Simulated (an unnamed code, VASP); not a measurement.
# GaSb in two plane-wave programs

One calculation is typed for both programs; each brings its own data sets. How far apart do they land? The cell is taken from a series of runs on this material, whose earlier steps may have relaxed, scaled, displaced or heated it; both programs get it as it stands.

Program: the unnamed code. Level of theory: plane waves, with VASP 6.6.1 beside it; LDA. Results are calculated unless marked as measured.

### 1. Starting point

The cell holds 2 atoms: 1 Ga and 1 Sb. Its edges and angles: a = 4.482 Å, b = 4.323 Å, c = 25.200 Å, α = 90.0°, β = 90.0°, γ = 121.2°. Vacuum lies along c.

Coordinates:

```cif
data_structure
_symmetry_space_group_name_H-M 'P 1'
_symmetry_Int_Tables_number 1
_cell_length_a 4.4820
_cell_length_b 4.3230
_cell_length_c 25.2000
_cell_angle_alpha 90.000
_cell_angle_beta 90.000
_cell_angle_gamma 121.225
_cell_volume 417.53
loop_
_atom_site_label
_atom_site_type_symbol
_atom_site_fract_x
_atom_site_fract_y
_atom_site_fract_z
_atom_site_occupancy
Ga1 Ga 0.33067 0.66133 0.40880 1
Sb2 Sb 0.66933 0.33867 0.38485 1
```

### 2. The unnamed code: zone-centre phonons, LDA

The unnamed code runs on its PAW soft_1 files.

Second derivatives magnify differences that forces hide, and they need a tight electronic threshold.

File input.yaml:

```yaml
crystal:
  lattice:
    - [4.4820350366, 0.0, 0.0]
    - [-2.2410175183, 3.6967201926, 0.0]
    - [0.0, 0.0, 25.2]
  atoms:
    - { symbol: Ga, position: [0.3306659435, 0.661331887, 0.4087958468] }
    - { symbol: Sb, position: [0.6693340565, 0.338668113, 0.3848549469] }
  periodic: [true, true, false]
kpoints:
  mp_grid: { grid: [9, 9, 1] }
hamiltonian:
  xc: lda
  pseudopotentials: { kind: paw, paw: { folder: soft_1 }, xc_functional: pbe }
scf:
  occupations: { method: fixed }
output:
  eigenvalues: true
phonons:
  method: dfpt
```

The run is started by

```
$ dft run input.yaml --threads 4 --pin off --max-ram 16384MiB --backend cpu --events-out ev --progress --plain --runs-dir out
```

Numbers of over 12 decimals in the logs are rounded to 6 here.

Output:

```text
zone centre: on kpoints.mp_grid the ground state, and the responses unless they are solved on pairs of k-points, stand on 25 of the mesh's 81 k-points, reduced under 2 symmetry operations, with k and −k counted as one. Each operation leaves every solved displacement unchanged or reverses it
Engine: dft, aarch64-unknown-linux-gnu
Pseudopotentials: kind: paw
Pseudopotential: Ga, paw, valence charge 13, recommended cutoff 420 eV (normal), soft_1/Ga.paw
Pseudopotential: Sb, paw, valence charge 15, recommended cutoff 420 eV (normal), soft_1/Sb.paw
Functional definition: SPW92
  exchange = slater_x
  correlation = pw_c
Crystal: 2 atoms, lattice volume = 417.535 Å³
Basis set: ecut = 420 eV, 8215 PW (Γ), exchange–correlation on 60×60×360 points (8 copies of the dense FFT grid, shifted against one another)
Bands: 18, of which v1, the nominal top of the filled ones, is band 14 counted from 1 (13 counted from 0)
Symmetry: 2 space group operations
k-points: 25 of 81 (time reversal used)
Non-local potential: Ga, projectors of the file, l = 0: 2, l = 1: 2, l = 2: 3, l = 3: 1
Non-local potential: Sb, projectors of the file, l = 0: 2, l = 1: 2, l = 2: 2, l = 3: 1
PAW form: soft (Blöchl's): semilocal exchange-correlation on the pseudo side does not see the compensation charge
PAW frozen core: Ga, regenerated for the run's functional, and the local potential with it (the file was generated under x = pbe(κ = 0.804, μ = 0.219515), c = pbe(β = 0.066725))
PAW frozen core: Sb, regenerated for the run's functional, and the local potential with it (the file was generated under x = pbe(κ = 0.804, μ = 0.219515), c = pbe(β = 0.066725))
PAW one-centre angular grid: Ga, 590 points (default); XC on 64 Gauss nodes
PAW one-centre angular grid: Sb, 590 points (default); XC on 64 Gauss nodes
Initial density: superposition of atomic densities (neutral atoms: chi_scale 0, normalization atom)
Initial wavefunctions: pseudopotential atomic-orbital guess
Functional: x = slater, c = lda
iter 1 solved again at ethr=2.09e-3 eV; its pass at ethr=3.10e-3 eV (dr2=5.85e-1 eV) is discarded
SCF iter   1: F=—  HF=-10042.210240 eV  |F-HF|=—  |Δ(HF+E_count)|=         —  Δρ=9.96e-3  dr2=5.86e-1  ethr=2.09e-3  ⟨swp⟩=1.5  Hψ=2888  notcnv=0  defer=44
preconditioner: auto → Resta (q_TF=auto, 1.739 Å⁻¹)  ε∞=1.3  [insulator: Δε(μ)=0.432 eV  Ē_g=13.733 eV  n_scr=38 (ndim 8)  ℏωp=7.7 eV  f_vac=0.785  ε∞_Penn≈1.3  vacuum switching on, ρ_ref=1.4e-2 e/Å³]
SCF iter   2: F=—  HF=-10042.071005 eV  |F-HF|=—  |Δ(HF+E_count)|=   1.39e-1  Δρ=5.00e-3  dr2=1.81e-1  ethr=2.09e-3  ⟨swp⟩=4.3  Hψ=873  notcnv=0  defer=50
SCF iter   3: F=—  HF=-10042.061422 eV  |F-HF|=—  |Δ(HF+E_count)|=   9.58e-3  Δρ=2.85e-3  dr2=1.52e-1  ethr=6.48e-4  ⟨swp⟩=5.0  Hψ=1057  notcnv=0  defer=50
SCF iter   4: F=—  HF=-10042.033642 eV  |F-HF|=—  |Δ(HF+E_count)|=   2.78e-2  Δρ=7.14e-4  dr2=1.64e-3  ethr=5.42e-4  ⟨swp⟩=3.5  Hψ=796  notcnv=0  defer=50
SCF iter   5: F=—  HF=-10042.033482 eV  |F-HF|=—  |Δ(HF+E_count)|=   1.60e-4  Δρ=3.95e-4  dr2=2.72e-4  ethr=5.84e-6  ⟨swp⟩=3.8  Hψ=1112  notcnv=0  defer=50
SCF iter   6: F=—  HF=-10042.033474 eV  |F-HF|=—  |Δ(HF+E_count)|=   7.99e-6  Δρ=4.16e-5  dr2=7.18e-6  ethr=9.72e-7  ⟨swp⟩=2.3  Hψ=773  notcnv=0  defer=50
SCF iter   7: F=—  HF=-10042.033466 eV  |F-HF|=—  |Δ(HF+E_count)|=   8.21e-6  Δρ=1.18e-5  dr2=4.06e-7  ethr=2.56e-8  ⟨swp⟩=3.1  Hψ=958  notcnv=0  defer=50
SCF iter   8: F=—  HF=-10042.033496 eV  |F-HF|=—  |Δ(HF+E_count)|=   2.93e-5  Δρ=3.07e-6  dr2=2.70e-8  ethr=1.45e-9  ⟨swp⟩=2.2  Hψ=840  notcnv=0  defer=47
SCF iter   9: F=—  HF=-10042.033496 eV  |F-HF|=—  |Δ(HF+E_count)|=   1.09e-8  Δρ=5.05e-7  dr2=1.00e-9  ethr=9.64e-11  ⟨swp⟩=3.2  Hψ=979  notcnv=0  defer=46
SCF iter  10: F=-10042.033496 eV  HF=-10042.033496 eV  |F-HF|=1.95e-10  |Δ(HF+E_count)|=   1.78e-9  Δρ=1.44e-7  dr2=7.12e-11  ethr=1.00e-12  ⟨swp⟩=20.7  Hψ=4461  notcnv=0
SCF 1 converged in 10 iterations: F = -10042.033496 eV  dr2 = 7.12e-11
  greatest PAW one-centre occupation: 0.996 electrons in one spin orbital (limit 2), on the Sb atom at site 1 (counted from 0), in its partial waves of l = 2
DFPT response loops at Γ: preconditioner auto → none (the input reference at scf.mixing.eps_inf says where Resta's filter doesn't serve); β = 0.50; Broyden in place of MSR1
SCF converged after 10 iterations
Free energy (F): -10042.033496 eV
Harris-Foulkes:  -10042.033496 eV  (|F-HF|=1.95e-10)
Internal energy: -10042.033496 eV  (E = F + TS)
E sigma→0 (E₀):  -10042.033496 eV
Fermi energy:    -5.178166 eV
--- Per-component energies (eV) ---
  E_band       = -605.015239
  E_kinetic    = 274.807730
  E_local      = -27283.323400  (includes V_loc(G=0)·N_el)
  E_nonlocal   = 300.697234
  E_hartree    = 13506.609495
  E_xc         = -159.871320
  E_vxc        = -145.344053  (∫ρ·V_xc dr)
  E_paw        = -6308.201032  (= ΣΔE_a)
  E_vpaw       = -765.071606  (= ΣTr[D̂ρ^β])
  E_aug_tail   = -0.000082  (compensation charges beyond the density's cutoff)
  E_ewald      = 9624.960587
  E_core_change = 2.287292  (= ΣΔE_core)
  E_smearing   = -0.000000  (= −TS)
  E_closure    = 0.000000  (closes the sum)
  Σ components = -10042.033496   (vs F -10042.033496, Δ=0.00e0)
--- Band table (eV; the first three rows and the last of 25) ---
  k-point 0: bands = [... 10 lower, -15.2673, -7.6197, -5.5460, -5.2206, -4.7412, -2.0171 (-2.0171°), -1.1688, -0.9597]
  k-point 1: bands = [... 10 lower, -15.1533, -7.7801, -6.2843, -5.7833, -3.6976, -1.9641 (-1.9641°), -1.0949, -0.7121]
  k-point 2: bands = [... 10 lower, -14.8219, -8.7375, -6.5533, -6.2624, -3.4668, -1.9926, -0.5323, 0.2388]
  k-point 24: bands = [... 10 lower, -14.1755, -10.4285, -7.3699, -5.9214, -3.0949, -0.8977, -0.2340, 0.3768]
  ° read free of the cell's end (the report's vacuum.weakly_bound_levels)
--- Phonons (Γ-DFPT): 6 representative perturbations + reference, on 25 of 81 k-points (Σ response iterations 22) ---
  k mesh reduced under 2 symmetry operations, with k and −k counted as one. Each operation leaves every solved displacement unchanged or reverses it
  ASR residual: 2.748e-4 → 0.000e0 eV/Å²; symmetrization residual: 1.246e-5 eV/Å²
  ASR residual per site (eV/Å²): 2.75e-4 1.14e-4
  Γ frequencies (cm⁻¹): 0.00 0.00 0.00 120.43 220.61 228.85
  non-analytic LO–TO correction: not included (Born effective charges unavailable; polar crystals: no LO–TO splitting at Γ)
```

Wall time 39 s (4 threads of Arm Neoverse V1, shared host); peak memory 1.1 GiB.

Reading the cycles: dr2 is the Hartree energy of the density residual (eV), the measure of convergence; HF is the Harris–Foulkes estimate of the energy, which meets the free energy F at convergence.

[end of part 1 of 2]

[Lines on the potential files, build, host, timing and source positions are cut from VASP's logs without a mark.]

[Logs are printed without paths, hosts, clocks, repeated set-up lines and the standing remarks that a program may print on its own settings, such as how far it seeks lower states.]

[Hosts, paths, dates, database ids (printed as entryN), source tags and the programs' standing remarks are cut or masked in the printed files.]

[VASP runs that did not converge can be left out without a line of their own.]
